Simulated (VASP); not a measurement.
# SbW2 (Fm-3m) in VASP: notebook

Aim: see how the results for SbW2 move with the level of theory and the settings. Levels: AM05, PW91, optB88-vdW. Tasks: relaxation of cell and atoms.

Program: VASP 6.6.1. These are calculated values, not measurements. Logs are shortened: lines on timing, memory, paths and dates and some standing lists are left out, and cuts for length are marked.

## Step 1: The structure

Symmetry: Fm-3m, No. 225, cubic system. The conventional cell has a = 6.266 Å, b = 6.266 Å, c = 6.266 Å, α = 90.00°, β = 90.00°, γ = 90.00°. Around Sb (site symmetry m-3m) lie 8 W at 2.71 Å. W (site symmetry -43m) has 4 Sb at 2.71 Å as nearest neighbours.

The cell was built by a generator and needn't be a form met in nature.

## Step 2: Relaxation of cell and atoms, AM05

Input file INCAR:

```
SYSTEM = SbW2
  PREC = Accurate
  ENCUT = 600
  EDIFF = 1E-6
  ISMEAR = -1
  SIGMA = 0.05
  LREAL = .False.
  LASPH = .True.
  NELM = 100
  ALGO = Fast
  ISIF = 3
  LWAVE = .False.
  LCHARG = .False.
  GGA = AM
  IBRION = 2
  NSW = 60
  EDIFFG = -0.02
```

Input file KPOINTS:

```
regular mesh
0
Gamma
  7 7 7
  0 0 0
```

Input file POSCAR:

```
SbW2
1.0
    0.0000000000      3.1330100000      3.1330100000
    3.1330100000      0.0000000000      3.1330100000
    3.1330100000      3.1330100000      0.0000000000
Sb W
1 2
Direct
    0.5000000000      0.5000000000      0.5000000000
    0.2500000000      0.2500000000      0.2500000000
    0.7500000000      0.7500000000      0.7500000000
```

Potentials or basis: VASP PAW PBE potentials, release 64 (Sb, W_sv).

The run is started by

```sh
$ cat potpaw_PBE.64/Sb/POTCAR potpaw_PBE.64/W_sv/POTCAR > POTCAR
$ mpirun -np 1 vasp_std > vasp.out
```

OUTCAR:

```text
SYSTEM = SbW2
   PREC = Accurate
   ENCUT = 600
   EDIFF = 1E-6
   ISMEAR = -1
   LREAL = .False.
   LASPH = .True.
   NELM = 100
   ISIF = 3
   GGA = AM
   IBRION = 2
   NSW = 60
   EDIFFG = -0.02

 ion  position               nearest neighbor table
   1  0.500  0.500  0.500-   2 2.71   2 2.71   2 2.71   3 2.71   3 2.71   3 2.71   3 2.71   2 2.71

   2  0.250  0.250  0.250-   1 2.71   1 2.71   1 2.71   1 2.71   3 3.13   3 3.13   3 3.13   3 3.13
                             3 3.13   3 3.13
   3  0.750  0.750  0.750-   1 2.71   1 2.71   1 2.71   1 2.71   2 3.13   2 3.13   2 3.13   2 3.13
                             2 3.13   2 3.13

  LATTYP: Found a face centered cubic cell.
 ALAT       =     6.2660200000

  Lattice vectors:

 A1 = (   0.0000000000,   3.1330100000,   3.1330100000)
 A2 = (   3.1330100000,   0.0000000000,   3.1330100000)
 A3 = (   3.1330100000,   3.1330100000,   0.0000000000)

Analysis of symmetry for initial positions (statically):
=====================================================================
 Subroutine PRICEL returns:
 Original cell was already a primitive cell.

 Routine SETGRP: Setting up the symmetry group for a
 face centered cubic supercell.

 Subroutine GETGRP returns: Found 48 space group operations
 (whereof 48 operations were pure point group operations)
 out of a pool of 48 trial point group operations.

The static configuration has the point symmetry O_h .

Analysis of symmetry for dynamics (positions and initial velocities):
=====================================================================
 Subroutine PRICEL returns:
 Original cell was already a primitive cell.

 Routine SETGRP: Setting up the symmetry group for a
 face centered cubic supercell.

 Subroutine GETGRP returns: Found 48 space group operations
 (whereof 48 operations were pure point group operations)
 out of a pool of 48 trial point group operations.

The dynamic configuration has the point symmetry O_h .

 Subroutine INISYM returns: Found 48 space group operations
 (whereof 48 operations are pure point group operations),
 and found     1 'primitive' translations

----------------------------------------------------------------------------------------

                                     Primitive cell

  volume of cell :      61.5057

  direct lattice vectors                    reciprocal lattice vectors
     0.000000000  3.133010000  3.133010000    -0.159590937  0.159590937  0.159590937
     3.133010000  0.000000000  3.133010000     0.159590937 -0.159590937  0.159590937
     3.133010000  3.133010000  0.000000000     0.159590937  0.159590937 -0.159590937

  length of vectors
     4.430745233  4.430745233  4.430745233     0.276419610  0.276419610  0.276419610

  position of ions in fractional coordinates (direct lattice)
     0.500000000  0.500000000  0.500000000
     0.250000000  0.250000000  0.250000000
     0.750000000  0.750000000  0.750000000

  ion indices of the primitive-cell ions
   primitive index   ion index
                 1           1
                 2           2
                 3           3

----------------------------------------------------------------------------------------

 KPOINTS: regular mesh

Automatic generation of k-mesh.
 Grid dimensions read from file:
 generate k-points for:    7    7    7

 Generating k-lattice:

  Cartesian coordinates                     Fractional coordinates (reciprocal lattice)
    -0.022798705  0.022798705  0.022798705     0.142857143  0.000000000  0.000000000
     0.022798705 -0.022798705  0.022798705     0.000000000  0.142857143  0.000000000
     0.022798705  0.022798705 -0.022798705     0.000000000  0.000000000  0.142857143

  Length of vectors
     0.039488516  0.039488516  0.039488516

  Shift w.r.t. Gamma in fractional coordinates (k-lattice)
     0.000000000  0.000000000  0.000000000

 Subroutine IBZKPT returns following result:
 ===========================================

 Found     20 irreducible k-points:

 Following reciprocal coordinates:
            Coordinates               Weight
  0.000000  0.000000  0.000000      1.000000
  0.142857  0.000000  0.000000      8.000000
  0.285714  0.000000  0.000000      8.000000
  0.428571  0.000000  0.000000      8.000000
  0.142857  0.142857  0.000000      6.000000
  0.285714  0.142857  0.000000     24.000000
[... 12 lines left out ...]
 -0.428571  0.428571  0.142857     24.000000
 -0.285714  0.428571  0.142857     24.000000
   k-points           NKPTS =     20   k-points in BZ     NKDIM =     20   number of bands    NBANDS=     20
   number of dos      NEDOS =    301   number of ions     NIONS =      3
   total plane-waves  NPLWV =  46656
   dimension x,y,z NGX =    36 NGY =   36 NGZ =   36
   dimension x,y,z NGXF=    72 NGYF=   72 NGZF=   72
   ions per type =               1   2
   NGX,Y,Z   is equivalent  to a cutoff of  13.51, 13.51, 13.51 a.u.
   NGXF,Y,Z  is equivalent  to a cutoff of  27.02, 27.02, 27.02 a.u.
 SYSTEM =  SbW2
   PREC   = accura    normal or accurate (medium, high low for compatibility)
   ISTART =      0    job   : 0-new  1-cont  2-samecut
   ICHARG =      2    charge: 1-file 2-atom 10-const
   ISPIN  =      1    spin polarized calculation?
   LNONCOLLINEAR =      F non collinear calculations
   LSORBIT =      F    spin-orbit coupling
   LASPH  =      T    aspherical Exc in radial PAW
   ENCUT  =  600.0 eV  44.10 Ry    6.64 a.u.   8.85  8.85  8.85*2*pi/ulx,y,z
   NELM   =    100;   NELMIN=  2; NELMDL= -5     # of ELM steps
   EDIFF  = 0.1E-05   stopping-criterion for ELM
   LREAL  =      F    real-space projection
   EDIFFG = -.2E-01   stopping-criterion for IOM
   NSW    =     60    number of steps for IOM
   IBRION =      2    ionic relax: 0-MD 1-quasi-New 2-CG
   NFREE  =      1    steps in history (QN), initial steepest desc. (CG)
   ISIF   =      3    stress and relaxation
   ISYM   =      2    0-nonsym 1-usesym 2-fastsym
   POTIM  = 0.5000    time-step for ionic-motion
   TEBEG  =    0.0;   TEEND  =   0.0 temperature during run
   PSTRESS=    0.0 pullay stress
   NELECT =      33.0000    total number of electrons
   NUPDOWN=      -1.0000    fix difference up-down
   EMIN   =  10.00;   EMAX   =-10.00  energy-range for DOS
   EFERMI =   0.00;   METHOD = LEGACY
   ISMEAR =    -1;   SIGMA  =   0.05  broadening in eV -4-tet -1-fermi 0-gaus
   EFERMI_NEDOS =   21; number of points for ismear=-14 and -15
   IALGO  =     68    algorithm
   IMIX   =      4    mixing-type and parameters
     AMIX     =   0.40;   BMIX     =  1.00
     AMIX_MAG =   1.60;   BMIX_MAG =  1.00
  volume/ion in A,a.u.               =      20.50       138.35
  Fermi-wavevector in a.u.,A,eV,Ry     =   1.330274  2.513853 24.077255  1.769628
  Thomas-Fermi vector in A             =   2.459373
   LORBIT       =      0    0 simple, 1 ext, 2 COOP (PROOUT), +10 PAW based schemes
   GGA     = AM    functional components
   LHFCALC =     F    Hartree Fock is set to
   AEXX    =    0.0000 exact exchange contribution
   IVDW    =     0    specifies the selected vdW correction
   LEPSILON=     F    determine dielectric tensor
   LRPA    =     F    only Hartree local field effects (RPA)
 conjugate gradient relaxation of ions
 non-spin polarized calculation
 RMM-DIIS sequential band-by-band and
  energy-cutoff  :      600.00
  volume of cell :       61.51
 maximum number of plane-waves:      2085
   NGX = 17   NGY = 17   NGZ = 17

--------------------------------------- Ionic step        1  -------------------------------------------

 number of electron      33.0000001 magnetization

 Free energy of the ion-electron system (eV)
  ---------------------------------------------------
  ext. energy  EPLUGINS =         0.00000000
  ---------------------------------------------------
  free energy    TOTEN  =       -26.86218176 eV

  energy without entropy =      -26.82631609  energy(sigma->0) =      -26.84424893

------------------------ aborting loop because EDIFF is reached ----------------------------------------

  FORCE on cell =-STRESS in cart. coord.  units (eV):
  Direction    XX          YY          ZZ          XY          YZ          ZX
  --------------------------------------------------------------------------------------
  -------------------------------------------------------------------------------------
  Total       -2.3380451     -2.3380451     -2.3380451      0.0000000      0.0000000      0.0000000
  in kB      -60.9043237    -60.9043237    -60.9043237      0.0000000      0.0000000      0.0000000
  external PRESSURE =     -60.9043237 kB  Pullay stress =       0.0000000 kB

 VOLUME and BASIS-vectors are now :
 -----------------------------------------------------------------------------
  energy-cutoff  :      600.00
  volume of cell :       61.51
      direct lattice vectors                 reciprocal lattice vectors
     0.000000000  3.133010000  3.133010000    -0.159590937  0.159590937  0.159590937
     3.133010000  0.000000000  3.133010000     0.159590937 -0.159590937  0.159590937
     3.133010000  3.133010000  0.000000000     0.159590937  0.159590937 -0.159590937

 POSITION                                       TOTAL-FORCE (eV/Angst)
 -----------------------------------------------------------------------------------
      3.13301      3.13301      3.13301        -0.000000      0.000000     -0.000000
      1.56651      1.56651      1.56651        -0.000000     -0.000000     -0.000000
      4.69951      4.69951      4.69951         0.000000      0.000000      0.000000
 -----------------------------------------------------------------------------------
    total drift:                                0.000000      0.000000      0.000000

  FREE ENERGIE OF THE ION-ELECTRON SYSTEM (eV)
  ---------------------------------------------------
  free  energy   TOTEN  =       -26.8621817600 eV

  energy  without entropy=      -26.8263160912  energy(sigma->0) =      -26.84424893

--------------------------------------- Ionic step        2  -------------------------------------------

 number of electron      33.0000002 magnetization

 E-fermi :  10.6691     XC(G=0): -12.4548

 val. band max:       10.6337529330   @ k =  -0.4286   0.1429   0.0000
 cond. band min:      10.6824037461   @ k =   0.2857   0.2857   0.0000
 fundamental gap:      0.0486508131
 Fermi energy:        10.6691044564

 k-point     1 :       0.0000    0.0000    0.0000
  band No.  band energies     occupation
      1     -63.2316      2.00000
      2     -63.1786      2.00000
      3     -27.6111      2.00000
      4     -27.6111      2.00000
      5     -27.6111      2.00000
      6     -27.3330      2.00000
[... 12 lines left out ...]
     19      15.6468      0.00000
     20      15.8374      0.00000
[... 457 lines left out ...]
 POSITION                                       TOTAL-FORCE (eV/Angst)
 -----------------------------------------------------------------------------------
      3.01522      3.01522      3.01522         0.000000     -0.000000     -0.000000
      1.50761      1.50761      1.50761         0.000000      0.000000      0.000000
      4.52282      4.52282      4.52282        -0.000000     -0.000000     -0.000000
 -----------------------------------------------------------------------------------
    total drift:                                0.000000      0.000000      0.000000

  FREE ENERGIE OF THE ION-ELECTRON SYSTEM (eV)
  ---------------------------------------------------
  free  energy   TOTEN  =       -26.6657390399 eV

  energy  without entropy=      -26.6359737184  energy(sigma->0) =      -26.65085638

--------------------------------------- Ionic step        3  -------------------------------------------

 number of electron      32.9999997 magnetization

 Free energy of the ion-electron system (eV)
  ---------------------------------------------------
  ext. energy  EPLUGINS =         0.00000000
  ---------------------------------------------------
  free energy    TOTEN  =       -26.90356886 eV

  energy without entropy =      -26.86986101  energy(sigma->0) =      -26.88671494

 E-fermi :   9.6013     XC(G=0): -12.0359

 val. band max:        9.5752198923   @ k =  -0.4286   0.1429   0.0000
 cond. band min:       9.6102029784   @ k =   0.2857   0.2857   0.0000
 fundamental gap:      0.0349830861
 Fermi energy:         9.6012726491

 k-point     1 :       0.0000    0.0000    0.0000
  band No.  band energies     occupation
      1     -64.4410      2.00000
      2     -64.4053      2.00000
      3     -28.7407      2.00000
      4     -28.7407      2.00000
      5     -28.7407      2.00000
      6     -28.5299      2.00000
[... 12 lines left out ...]
     19      13.3282      0.00000
     20      13.3288      0.00000
[... 457 lines left out ...]
 POSITION                                       TOTAL-FORCE (eV/Angst)
 -----------------------------------------------------------------------------------
      3.09738      3.09738      3.09738        -0.000000     -0.000000      0.000000
      1.54869      1.54869      1.54869        -0.000000     -0.000000     -0.000000
      4.64606      4.64606      4.64606         0.000000      0.000000      0.000000
 -----------------------------------------------------------------------------------
    total drift:                                0.000000      0.000000      0.000000

  FREE ENERGIE OF THE ION-ELECTRON SYSTEM (eV)
  ---------------------------------------------------
  free  energy   TOTEN  =       -26.9035688625 eV

  energy  without entropy=      -26.8698610091  energy(sigma->0) =      -26.88671494

 reached required accuracy - stopping structural energy minimisation
```

It took 58 s on 1 thread of Intel Xeon 6975P-C (Granite Rapids), shared host; peak memory 0.22 GiB.

Results:

- Free energy: -26.9036 eV
- Relaxed volume: 19.81 Å³/atom
- Relaxed cell: a = 4.380 Å, b = 4.380 Å, c = 4.380 Å, α = 60.00°, β = 60.00°, γ = 60.00°
- Space group after relaxing (to 0.05 Å): Fm-3m (No. 225)
- Energy gained by relaxing: 13.8 meV/atom
- Ionic steps: 3
- Pressure after relaxing: -0.1 GPa

The path:
| step | energy change (eV) | largest force (eV/Å) | pressure (GPa) | volume (Å³) |
| --- | --- | --- | --- | --- |
| 1 | 0.0000 | 0.0000 | -6.09 | 61.51 |
| 2 | 0.1964 | 0.0000 | 18.16 | 54.83 |
| 3 | -0.0414 | 0.0000 | -0.12 | 59.43 |

Final structure:
```
CELL_PARAMETERS angstrom
0.00000 3.09738 3.09738
3.09738 0.00000 3.09738
3.09738 3.09738 0.00000
ATOMIC_POSITIONS crystal
Sb 0.50000 0.50000 0.50000
W 0.25000 0.25000 0.25000
W 0.75000 0.75000 0.75000
```

Levels at points of the mesh, in eV from the Fermi level:
| k point | band 14 | band 15 | band 16 | band 17 | band 18 | band 19 | band 20 |
| --- | --- | --- | --- | --- | --- | --- | --- |
| (0.00, 0.00, 0.00) | -3.16 | 0.96 | 1.75 | 1.76 | 1.76 | 3.73 | 3.73 |

Caveat: the bands computed are all filled at some k points, so no gap is given; the PAW data sets were made with another functional, which shifts forces and pressure a little. Spin-orbit coupling is left out, which matters for the levels of Sb, W.

## Step 3: Relaxation of cell and atoms, PW91

Edit INCAR of step 2 so:

```diff
@@ -13,3 +13,3 @@
   LCHARG = .False.
-  GGA = AM
+  GGA = 91
   IBRION = 2
```

KPOINTS is that of step 2.

POSCAR is that of step 2.

Potentials or basis: VASP PAW PBE potentials, release 64 (Sb, W_sv).

The run is started by

```sh
$ cat potpaw_PBE.64/Sb/POTCAR potpaw_PBE.64/W_sv/POTCAR > POTCAR
$ mpirun -np 1 vasp_std > vasp.out
```

It took 46 s on 1 thread of Intel Xeon 6975P-C (Granite Rapids), shared host; peak memory 0.22 GiB.

Results (log left out):

```
Free energy                            : -25.5025 eV
Relaxed volume                         : 20.63 Å³/atom
Relaxed cell                           : a = 4.440 Å, b = 4.440 Å, c = 4.440 Å, α = 60.00°, β = 60.00°, γ = 60.00°
Space group after relaxing (to 0.05 Å) : Fm-3m (No. 225)
Energy gained by relaxing              : 0.4 meV/atom
Ionic steps                            : 3
Pressure after relaxing                : 0.0 GPa
```

Step by step:
```tsv
step	energy change (eV)	largest force (eV/Å)	pressure (GPa)	volume (Å³)
1	0.0000	0.0000	1.06	61.51
2	0.0045	0.0000	-2.16	62.72
3	-0.0013	0.0000	0.02	61.89
```

Final structure:
```
CELL_PARAMETERS angstrom
0.00000 3.13944 3.13944
3.13944 0.00000 3.13944
3.13944 3.13944 0.00000
ATOMIC_POSITIONS crystal
Sb 0.50000 0.50000 0.50000
W 0.25000 0.25000 0.25000
W 0.75000 0.75000 0.75000
```

Levels at points of the mesh, in eV from the Fermi level:
| k point | band 14 | band 15 | band 16 | band 17 | band 18 | band 19 | band 20 |
| --- | --- | --- | --- | --- | --- | --- | --- |
| (0.00, 0.00, 0.00) | -3.01 | 0.84 | 1.63 | 1.63 | 1.63 | 3.47 | 3.48 |

Caveat: the bands computed are all filled at some k points, so no gap is given; the PAW data sets were made with another functional, which shifts forces and pressure a little. Spin-orbit coupling is left out, which matters for the levels of Sb, W.

## Step 4: Relaxation of cell and atoms, optB88-vdW

Edit INCAR of step 3 so:

```diff
@@ -13,3 +13,7 @@
   LCHARG = .False.
-  GGA = 91
+  GGA = BO
+  LUSE_VDW = .True.
+  AGGAC = 0.0
+  PARAM1 = 0.1833333333
+  PARAM2 = 0.22
   IBRION = 2
```

KPOINTS is that of step 3.

POSCAR is that of step 3.

The run is started by

```sh
$ cat potpaw_PBE.64/Sb/POTCAR potpaw_PBE.64/W_sv/POTCAR > POTCAR
$ mpirun -np 1 vasp_std > vasp.out
```

It took 3 min on 1 thread of Intel Xeon 6975P-C (Granite Rapids), shared host; peak memory 0.48 GiB.

It converged, with:

- Free energy: -16.9292 eV
- Relaxed volume: 20.59 Å³/atom
- Relaxed cell: a = 4.437 Å, b = 4.437 Å, c = 4.437 Å, α = 60.00°, β = 60.00°, γ = 60.00°
- Space group after relaxing (to 0.05 Å): Fm-3m (No. 225)
- Energy gained by relaxing: 0.2 meV/atom
- Ionic steps: 3
- Pressure after relaxing: 0.0 GPa

Step by step:
```csv
step,energy change (eV),largest force (eV/Å),pressure (GPa),volume (Å³)
1,0.0000,0.0000,0.76,61.51
2,0.0025,0.0000,-1.61,62.38
3,-0.0006,0.0000,0.01,61.77
```

Final structure:
```
CELL_PARAMETERS angstrom
0.00000 3.13752 3.13752
3.13752 0.00000 3.13752
3.13752 3.13752 0.00000
ATOMIC_POSITIONS crystal
Sb 0.50000 0.50000 0.50000
W 0.25000 0.25000 0.25000
W 0.75000 0.75000 0.75000
```

Levels at points of the mesh, in eV from the Fermi level:
| k point | band 14 | band 15 | band 16 | band 17 | band 18 | band 19 | band 20 |
| --- | --- | --- | --- | --- | --- | --- | --- |
| (0.00, 0.00, 0.00) | -2.99 | 0.78 | 1.62 | 1.62 | 1.62 | 3.44 | 3.45 |

Caveat: the bands computed are all filled at some k points, so no gap is given; the PAW data sets were made with another functional, which shifts forces and pressure a little.

## Step 5: Summary

| level | pressure (GPa) | relaxed volume (Å³/atom) |
| --- | --- | --- |
| AM05 | -0.1 | 19.81 |
| PW91 | 0.0 | 20.63 |
| optB88-vdW | 0.0 | 20.59 |

Alike in all rows: task relaxation of cell and atoms; potentials or basis VASP PAW PBE potentials, release 64 (Sb, W_sv); no spin polarisation; cell relaxed; k mesh 7 × 7 × 7; cutoff (eV) 600; smearing fermi-dirac 0.05 eV.

Caveats: the bands computed are all filled at some k points, so no gap is given; the PAW data sets were made with another functional, which shifts forces and pressure a little.

Absolute energies hang on the potentials; compare differences alone.

Follow-up:

The output of the VASP runs behind these results holds a warning:

```
Your highest band is occupied at some k-points! Unless you are
performing a calculation for an insulator or semiconductor, without
unoccupied bands, you have included TOO FEW BANDS!! Please increase
the parameter NBANDS in file INCAR to ensure that the highest band
is unoccupied at all k-points. It is always recommended to include
a few unoccupied bands to accelerate the convergence of
molecular-dynamics runs (even for insulators or semiconductors),
since the presence of unoccupied bands improves wavefunction
prediction and helps to suppress 'band-crossings'.
```

With so few bands the highest one wasn't always empty. A run without an empty band can't tell whether further states should be occupied, and if they should, its results are off.

Each run in the table below was done again with the change shown and all else as before. The warning no longer appears.

| run | change | quantity | first run | second run |
| --- | --- | --- | --- | --- |
| SbW2, AM05, 7×7×7 mesh | NBANDS default → 28 | relaxed volume per atom (Å³) | 19.81 | 19.80 |
| SbW2, optB88-vdW, 7×7×7 mesh | NBANDS default → 28 | energy per atom, σ → 0 (eV) | -5.6370 | -5.6370 |
| SbW2, PW91, 7×7×7 mesh | NBANDS default → 28 | relaxed volume per atom (Å³) | 20.63 | 20.63 |

The values in the table hardly move, which could only be known by checking.

All runs used VASP 6.6.1, the later ones in a build with local bug fixes. The second runs took 46 s to 14 min each on one core of an Intel Xeon, on a shared host.
